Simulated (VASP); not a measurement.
Input of a VASP 6.6.1 run:

POSCAR

```
CuCl
1.0
    0.0000000000      2.7100000000      2.7100000000
    2.7100000000      0.0000000000      2.7100000000
    2.7100000000      2.7100000000      0.0000000000
Cu Cl
1 1
Direct
    0.0000000000      0.0000000000      0.0000000000
    0.2500000000      0.2500000000      0.2500000000
```

Contents of INCAR.step1:

```
PREC = Accurate
ENCUT = 500
EDIFF = 1E-8
ISMEAR = 0
SIGMA = 0.01
LREAL = False
LASPH = True
NELM = 100
ALGO = Normal
LWAVE = True
LCHARG = False
GGA = PE
```

The input INCAR.step2:

```
PREC = Accurate
ENCUT = 500
EDIFF = 1E-8
ISMEAR = 0
SIGMA = 0.01
LREAL = False
LASPH = True
NELM = 1
ALGO = Exact
LWAVE = True
LCHARG = False
GGA = PE
NBANDS = 774
LOPTICS = True
ISTART = 1
```

Contents of INCAR.step3:

```
PREC = Accurate
ENCUT = 500
EDIFF = 1E-8
ISMEAR = 0
SIGMA = 0.01
LREAL = False
LASPH = True
ALGO = EVGW0
LWAVE = False
LCHARG = False
GGA = PE
NELMGW = 1
NBANDS = 774
ENCUTGW = 200
NOMEGA = 48
PRECFOCK = Fast
ISTART = 1
NBANDSGW = 17
```

KPOINTS

```
regular mesh
0
Gamma
  2 2 2
```

Potentials or basis: VASP PAW PBE potentials, release 64 (Cu_GW, Cl_GW).

Run with:

```sh
$ cat potpaw_PBE.64/Cu_GW/POTCAR potpaw_PBE.64/Cl_GW/POTCAR > POTCAR
$ cp INCAR.step1 INCAR
$ mpirun -np 1 vasp_std > vasp.out
$ cp INCAR.step2 INCAR
$ mpirun -np 1 vasp_std > vasp.out
$ cp INCAR.step3 INCAR
$ mpirun -np 1 vasp_std > vasp.out
```

What does it give for the quasiparticle gap?

1.21 eV.

What does it give for the least direct quasiparticle gap?

1.21 eV.

Predict the band gap on the k mesh, mean-field level.

0.62 eV, direct.

Caveat: the k points lie up to 1.00 Å⁻¹ apart; screening cutoff and mesh are small and nothing is extrapolated, so the quasiparticle values aren't converged.

Run time: the VASP run behind this (2 atoms in its input) took 48 s on one MPI rank of Intel Xeon 6975P-C (Granite Rapids). The host was shared with other jobs.

Follow-up:

The output of the VASP run above holds a warning:

```
Automatic setting of frequency mesh for GW failed. Frequency mesh
properly not suitable for determining QP energies. Consider
increasing number of kpoints.
```

The frequency grid, with NOMEGA = 48 and OMEGAMAX left to VASP, is too coarse for a Kohn–Sham gap of 0.62 eV. The warning speaks of k-points, but it appears when OMEGAMAX/NOMEGA is more than about half the Kohn–Sham gap, and a denser frequency grid ends it on the same k mesh.

The run was repeated with these lines in the INCAR, and nothing else changed:

```
NOMEGA = 112
OMEGAMAX = 30
```

The warning no longer appears. A third run, with NOMEGA = 208, tests whether that is enough.

|  | first run | second run | third run |
| --- | --- | --- | --- |
| quasiparticle gap (eV) | 1.21 | 1.13 | 1.07 |

The gap is not yet settled: the two finer grids differ by 0.06 eV. VASP's default broadening (CSHIFT) shrinks with the grid's spacing, so finer grids also sharpen the poles, and the three values, 1.07 to 1.21 eV, show the uncertainty from this source. The k mesh, the bands and the response cutoff are unchanged, so this says nothing about their convergence.

All runs used VASP 6.6.1, the later ones in a build with local bug fixes that don't change this comparison. The second took 104 s on one core of an Intel Xeon Platinum 8375C, on a shared host.
